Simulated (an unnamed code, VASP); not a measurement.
# VBiO4 (Dreyerite) in two plane-wave programs

Wanted: the spread between two codes on one cell, functional and k mesh. Valence electrons are named where the data sets of a main pair hold unlike numbers.

Method: plane waves, with VASP 6.6.1 beside it; HSE06, in the unnamed code.

In doubt: the hybrid run may have settled on a false gap or state (step 3), so the values of those runs are not to be relied on.

**1. Starting point**

The structure is tetragonal, space group I4_1/amd (No. 141). Conventional cell: a = 7.303 Å, b = 7.303 Å, c = 6.584 Å, α = 90.00°, β = 90.00°, γ = 90.00°. Nearest to V lie 4 O at 1.70 Å. Bi has 8 O at 2.41 to 2.55 Å nearest. Nearest to O lie 1 V at 1.70 Å and 2 Bi at 2.41 to 2.55 Å. Farther neighbours and most contacts between anions are not listed.

As a file:

```xyz
12
Lattice="-3.6515 3.6515 3.2920 3.6515 -3.6515 3.2920 3.6515 3.6515 -3.2920" Properties=species:S:1:pos:R:3 pbc="T T T"
V     0.0000    0.0000    3.2920
V     3.6515    0.0000    1.6460
Bi    0.0000    3.6515    1.6460
Bi    0.0000    0.0000    0.0000
O     3.6515    2.3516   -1.0995
O     4.9514    0.0000    0.5465
O     0.0000    1.2999    2.1925
O     2.3516    0.0000    0.5465
O     3.6515    1.2999    2.7455
O     1.2999    0.0000    4.3915
O     3.6515   -1.2999    2.7455
O     2.3516    3.6515    1.0995
```

**2. VASP: single point, HSE06**

A single point takes one fixed geometry, so differences don't come from the geometry; what else differs is listed under the comparison.

Lines of VASP's logs that name or quote its potential files are left out.

The run reads the wave functions of an earlier VASP run, which isn't shown here.

The input, INCAR:

```
SYSTEM = VBiO4
PREC = Accurate
ENCUT = 440
EDIFF = 1E-08
NELM = 100
ISMEAR = 0
SIGMA = 0.01
LREAL = .FALSE.
ALGO = Normal
LHFCALC = .TRUE.
AEXX = 0.25
GGA = PE
HFSCREEN = 0.2
LASPH = .TRUE.
NBANDS = 72
ISPIN = 2
MAGMOM = 2 -2 0 0 0 0 0 0 0 0 0 0
LMAXMIX = 4
PRECFOCK = Fast
LORBIT = 11
LWAVE = .TRUE.
LCHARG = .FALSE.
```

The input, POSCAR:

```
VBiO4
1.0
   -3.6515000000      3.6515000000      3.2920000000
    3.6515000000     -3.6515000000      3.2920000000
    3.6515000000      3.6515000000     -3.2920000000
V Bi O
2 2 8
Direct
    0.5000000000      0.5000000000      0.0000000000
    0.2500000000      0.7500000000      0.5000000000
    0.7500000000      0.2500000000      0.5000000000
    0.0000000000      0.0000000000      0.0000000000
    0.1550000000      0.3330000000      0.8220000000
    0.0830000000      0.7610000000      0.6780000000
    0.5110000000      0.3330000000      0.1780000000
    0.0830000000      0.4050000000      0.3220000000
    0.5950000000      0.9170000000      0.6780000000
    0.6670000000      0.8450000000      0.1780000000
    0.2390000000      0.9170000000      0.3220000000
    0.6670000000      0.4890000000      0.8220000000
```

The input, KPOINTS:

```
Automatic mesh
0
Gamma
2 2 2
0 0 0
```

The projector-augmented-wave data sets are V_sv_GW, Bi_d_GW and O_GW (PBE family, release 64).

Launch:

```console
$ mpirun -np 16 vasp_std
```

Numbers of over 12 decimals in the logs are rounded to 6 here.

The program printed:

```text
[banner, memory and clock lines left out]
running   16 mpi-ranks, on    1 nodes
 distrk:  each k-point on   16 cores,    1 groups
 distr:  one band on    1 cores,   16 groups

 POSCAR found type information on POSCAR V BiO
 POSCAR found :  3 types and      12 ions
|                                                                             |
|           W    W    AA    RRRRR   N    N  II  N    N   GGGG   !!!           |
|           W    W   A  A   R    R  NN   N  II  NN   N  G    G  !!!           |
|           W    W  A    A  R    R  N N  N  II  N N  N  G       !!!           |
|           W WW W  AAAAAA  RRRRR   N  N N  II  N  N N  G  GGG   !            |
|           WW  WW  A    A  R   R   N   NN  II  N   NN  G    G                |
|           W    W  A    A  R    R  N    N  II  N    N   GGGG   !!!           |
|                                                                             |
|     For optimal performance we recommend to set                             |
|       NCORE = 2 up to number-of-cores-per-socket                            |
|     NCORE specifies how many cores store one orbital (NPAR=cpu/NCORE).      |
|     This setting can greatly improve the performance of VASP for DFT.       |
|     The default, NCORE=1 might be grossly inefficient on modern             |
|     multi-core architectures or massively parallel machines. Do your [...]  |
|     Unfortunately you need to use the default for GW and RPA                |
|     calculations (for HF NCORE is supported but not extensively tested      |
|     yet).                                                                   |
|                                                                             |

 LDA part: xc-table for (Slater+PW92), standard interpolation
|                                                                             |
|           W    W    AA    RRRRR   N    N  II  N    N   GGGG   !!!           |
|           W    W   A  A   R    R  NN   N  II  NN   N  G    G  !!!           |
|           W    W  A    A  R    R  N N  N  II  N N  N  G       !!!           |
|           W WW W  AAAAAA  RRRRR   N  N N  II  N  N N  G  GGG   !            |
|           WW  WW  A    A  R   R   N   NN  II  N   NN  G    G                |
|           W    W  A    A  R    R  N    N  II  N    N   GGGG   !!!           |
|                                                                             |
|     The number of bands has been changed from the values supplied in [...]  |
|     The orbitals not found in the WAVECAR file will be initialized with     |
|     random numbers, which is usually adequate. For correlated               |
|     calculations, however, you should redo the groundstate calculation.     |
|     I found NBANDS = 72. Now, NBANDS = 80.                                  |
|                                                                             |

 found WAVECAR, reading the header
  number of bands has changed, file:    72 present:    80
  trying to continue reading WAVECAR, but it might fail
 POSCAR, INCAR and KPOINTS ok, starting setup
 FFT: planning ... GRIDC
 FFT: planning ... GRID_SOFT
 FFT: planning ... GRID
 reading WAVECAR
 random initialization beyond band           72
 the WAVECAR file was read successfully
 initial charge from wavefunction
 entering main loop
       N       E                     dE             d eps       ncg     rms          rms(c)
DAV:   1    -0.115403584510E+03   -0.11540E+03   -0.66339E+00  1776   0.403E+01    0.577E+00
DAV:   2    -0.114830280578E+03    0.57330E+00   -0.25029E+00  2144   0.266E+01    0.334E+00
DAV:   3    -0.114772788940E+03    0.57492E-01   -0.51912E-01  1968   0.136E+01    0.145E+00
DAV:   4    -0.114791489402E+03   -0.18700E-01   -0.42748E-02  2240   0.217E+00    0.745E-01
DAV:   5    -0.114789603971E+03    0.18854E-02   -0.11646E-02  2224   0.192E+00    0.583E-01
DAV:   6    -0.114787879100E+03    0.17249E-02   -0.65875E-03  2112   0.144E+00    0.309E-01
DAV:   7    -0.114787758368E+03    0.12073E-03   -0.68927E-04  1984   0.477E-01    0.150E-01
DAV:   8    -0.114787772267E+03   -0.13899E-04   -0.12193E-04  2336   0.965E-02    0.959E-02
DAV:   9    -0.114787759341E+03    0.12926E-04   -0.52231E-05  2144   0.128E-01    0.546E-02
DAV:  10    -0.114787758392E+03    0.94941E-06   -0.11442E-05  2096   0.598E-02    0.307E-02
DAV:  11    -0.114787760721E+03   -0.23296E-05   -0.30676E-06  2128   0.184E-02    0.189E-02
DAV:  12    -0.114787762034E+03   -0.13124E-05   -0.82061E-07  2336   0.102E-02    0.108E-02
DAV:  13    -0.114787762751E+03   -0.71700E-06   -0.21172E-07  2144   0.657E-03    0.643E-03
DAV:  14    -0.114787763179E+03   -0.42810E-06   -0.10476E-07  1984   0.346E-03    0.396E-03
DAV:  15    -0.114787763405E+03   -0.22593E-06   -0.32875E-08  1472   0.123E-03    0.233E-03
DAV:  16    -0.114787763526E+03   -0.12129E-06   -0.11447E-08  1216   0.843E-04    0.142E-03
DAV:  17    -0.114787763591E+03   -0.65100E-07   -0.84032E-09  1088   0.118E-03    0.857E-04
DAV:  18    -0.114787763629E+03   -0.38061E-07   -0.14803E-08  1216   0.909E-04    0.525E-04
DAV:  19    -0.114787763650E+03   -0.20889E-07   -0.37113E-09  1024   0.724E-04    0.317E-04
DAV:  20    -0.114787763661E+03   -0.10712E-07   -0.29333E-09  1024   0.577E-04    0.195E-04
DAV:  21    -0.114787763667E+03   -0.60936E-08   -0.21687E-09   944   0.606E-04
   1 F= -.11478776E+03 E0= -.11478776E+03  d E =0.000000E+00  mag=     0.0000
 writing wavefunctions
```

Hardware: 16 MPI ranks of AMD EPYC 7R43 (Zen 3), shared host.

OUTCAR, selected parts (step 2):

```text
ion  position               nearest neighbor table
   1  0.500  0.500  0.000-   5 1.70  10 1.70   7 1.70  12 1.70
   2  0.250  0.750  0.500-   8 1.70   9 1.70   6 1.70  11 1.70
   3  0.750  0.250  0.500-   7 2.41  12 2.41  10 2.41   5 2.41   8 2.55   9 2.55   6 2.55  11 2.55

  LATTYP: Found a body centered tetragonal cell.
 ALAT       =     7.3030000000
 C/A-ratio  =     0.9015473093

 Subroutine GETGRP returns: Found 16 space group operations
 (whereof  8 operations were pure point group operations)

The static configuration has the point symmetry D_2d.
 The point group associated with its full space group is D_4h.

 Found      4 irreducible k-points:

   k-points           NKPTS =      4   k-points in BZ     NKDIM =      8   number of bands    NBANDS=     80

   dimension x,y,z NGX =    42 NGY =   42 NGZ =   42
   dimension x,y,z NGXF=    84 NGYF=   84 NGZF=   84

   ENCUT  =  440.0 eV  32.34 Ry    5.69 a.u.  10.47 10.47 10.47*2*pi/ulx,y,z

   NELECT =     108.0000    total number of electrons

 k-points in reciprocal lattice and weights: Automatic mesh
   0.00000000  0.00000000  0.00000000       0.125
   0.50000000  0.00000000  0.00000000       0.500
   0.50000000  0.50000000  0.00000000       0.250
   0.50000000  0.50000000  0.50000000       0.125

  exchange ACFDT corr.  =         0.00000000  see jH, gK, PRB 81, 115126

 average (electrostatic) potential at core
       1 -93.5736       2 -93.5736       3 -51.0172       4 -51.0172       5 -66.1292
       6 -66.1292       7 -66.1292       8 -66.1292       9 -66.1292      10 -66.1292
      11 -66.1292      12 -66.1292

 E-fermi :   0.8695

 spin component 1
 k-point     1 :       0.0000    0.0000    0.0000
  band No.  band energies     occupation
    ...
     50      -0.4176      1.00000
     51      -0.3041      1.00000
     52      -0.0736      1.00000
     53      -0.0736      1.00000
     54       0.1003      1.00000
     55       5.3129      0.00000
     56       5.6902      0.00000
     57       5.9142      0.00000
     58       5.9806      0.00000
     59       6.3961      0.00000
    ...

 k-point     2 :       0.5000    0.0000    0.0000
  band No.  band energies     occupation
    ...
     50      -0.5315      1.00000
     51      -0.4548      1.00000
     52      -0.0934      1.00000
     53      -0.0483      1.00000
     54       0.5172      1.00000
     55       4.7782      0.00000
     56       5.3237      0.00000
     57       5.5140      0.00000
     58       5.7131      0.00000
     59       6.3194      0.00000
    ...

 k-point     3 :       0.5000    0.5000    0.0000
  band No.  band energies     occupation
    ...
     50      -0.6445      1.00000
     51      -0.2185      1.00000
     52      -0.2185      1.00000
     53       0.1592      1.00000
     54       0.1592      1.00000
     55       5.4238      0.00000
     56       5.4238      0.00000
     57       5.8607      0.00000
     58       5.8607      0.00000
     59       6.0080      0.00000
    ...

 k-point     4 :       0.5000    0.5000    0.5000
  band No.  band energies     occupation
    ...
     51      -0.3081      1.00000
     52      -0.3081      1.00000
     53      -0.0340      1.00000
     54      -0.0340      1.00000
     55       5.4482      0.00000
     56       5.4483      0.00000
     57       5.5962      0.00000
     58       5.5962      0.00000
     59       5.9039      0.00000
     60       5.9039      0.00000
    ...

 spin component 2
 k-point     1 :       0.0000    0.0000    0.0000
  band No.  band energies     occupation
    ...
     50      -0.4176      1.00000
     51      -0.3041      1.00000
     52      -0.0736      1.00000
     53      -0.0736      1.00000
     54       0.1003      1.00000
     55       5.3129      0.00000
     56       5.6902      0.00000
     57       5.9142      0.00000
     58       5.9806      0.00000
     59       6.3961      0.00000
    ...

 k-point     4 :       0.5000    0.5000    0.5000
  band No.  band energies     occupation
    ...
     50      -0.5529      1.00000
     51      -0.3081      1.00000
     52      -0.3081      1.00000
     53      -0.0340      1.00000
     54      -0.0340      1.00000
     55       5.4482      0.00000
     56       5.4483      0.00000
     57       5.5962      0.00000
     58       5.5962      0.00000
     59       5.9039      0.00000
    ...

  energy-cutoff  :      440.00
  volume of cell :      175.57
      direct lattice vectors                 reciprocal lattice vectors
    -3.651500000  3.651500000  3.292000000     0.000000000  0.136930029  0.151883354
     3.651500000 -3.651500000  3.292000000     0.136930029  0.000000000  0.151883354
     3.651500000  3.651500000 -3.292000000     0.136930029  0.136930029  0.000000000

 POSITION                                       TOTAL-FORCE (eV/Angst)
 -----------------------------------------------------------------------------------
      0.00000      0.00000      3.29200         0.000000     -0.000000     -0.000000
      3.65150      0.00000      1.64600         0.000000     -0.000000     -0.000000
      0.00000      3.65150      1.64600         0.000000     -0.000000     -0.000000
      0.00000      0.00000      0.00000         0.000000     -0.000000     -0.000000
      3.65150      2.35157     -1.09953         0.000000     -0.316436     -0.121451
      4.95143     -0.00000      0.54647         0.316436     -0.000000     -0.121451
     -0.00000      1.29993      2.19247         0.000000      0.316436     -0.121451
      2.35157      0.00000      0.54647        -0.316436     -0.000000     -0.121451
      3.65150      1.29993      2.74553         0.000000      0.316436      0.121451
      1.29993      0.00000      4.39153         0.316436     -0.000000      0.121451
      3.65150     -1.29993      2.74553         0.000000     -0.316436      0.121451
      2.35157      3.65150      1.09953        -0.316436     -0.000000      0.121451
 -----------------------------------------------------------------------------------
    total drift:                                0.000001      0.000000      0.000001

  FREE ENERGIE OF THE ION-ELECTRON SYSTEM (eV)
  ---------------------------------------------------
  free  energy   TOTEN  =      -114.7877636670 eV

  energy  without entropy=     -114.7877636670  energy(sigma->0) =     -114.78776367

 total charge
# of ion       s       p       d       f       tot
--------------------------------------------------
    1        2.147   6.222   2.399   0.071  10.839
    2        2.147   6.222   2.399   0.071  10.839
    3        3.793   0.574  10.050   0.071  14.488
    4        3.793   0.574  10.050   0.071  14.488
    5        1.569   3.431   0.000   0.000   5.000
    6        1.569   3.431   0.000   0.000   5.000
    7        1.569   3.431   0.000   0.000   5.000
    8        1.569   3.431   0.000   0.000   5.000
    9        1.569   3.431   0.000   0.000   5.000
   10        1.569   3.431   0.000   0.000   5.000
   11        1.569   3.431   0.000   0.000   5.000
   12        1.569   3.431   0.000   0.000   5.000
--------------------------------------------------
tot         24.428  41.040  24.897   0.284  90.650

 magnetization (x)
# of ion       s       p       d       f       tot
--------------------------------------------------
    1       -0.000   0.000   0.000   0.000   0.000
    2        0.000  -0.000  -0.000  -0.000  -0.000
    3        0.000  -0.000  -0.000   0.000   0.000
    4       -0.000   0.000   0.000  -0.000  -0.000
    5        0.000  -0.000   0.000   0.000   0.000
    6       -0.000   0.000   0.000   0.000  -0.000
    7        0.000  -0.000   0.000   0.000   0.000
    8       -0.000   0.000   0.000   0.000  -0.000
    9       -0.000   0.000   0.000   0.000  -0.000
   10        0.000  -0.000   0.000   0.000   0.000
   11       -0.000   0.000   0.000   0.000  -0.000
   12        0.000  -0.000   0.000   0.000   0.000
--------------------------------------------------
tot          0.000   0.000   0.000   0.000   0.000
```

The moments of VASP's start collapse, so its state is non-magnetic. The gap is read on the k-mesh alone, so it is an upper bound where the band edges lie off the mesh. The k-mesh is coarse for exact exchange; levels may shift by about 0.1 eV on a finer one. The PAW data sets were made with PBE, which is usual practice but a small mismatch for other functionals.

(Part 1 of 2 ends here.)

[Lines on the potential files, build, host, timing and source positions are cut from VASP's logs without a mark.]

[Logs are printed without paths, hosts, clocks, repeated set-up lines and the standing remarks that a program may print on its own settings, such as how far it seeks lower states.]

[Hosts, paths, dates, database ids (printed as entryN), source tags and the programs' standing remarks are cut or masked in the printed files.]

[VASP runs that did not converge can be left out without a line of their own.]
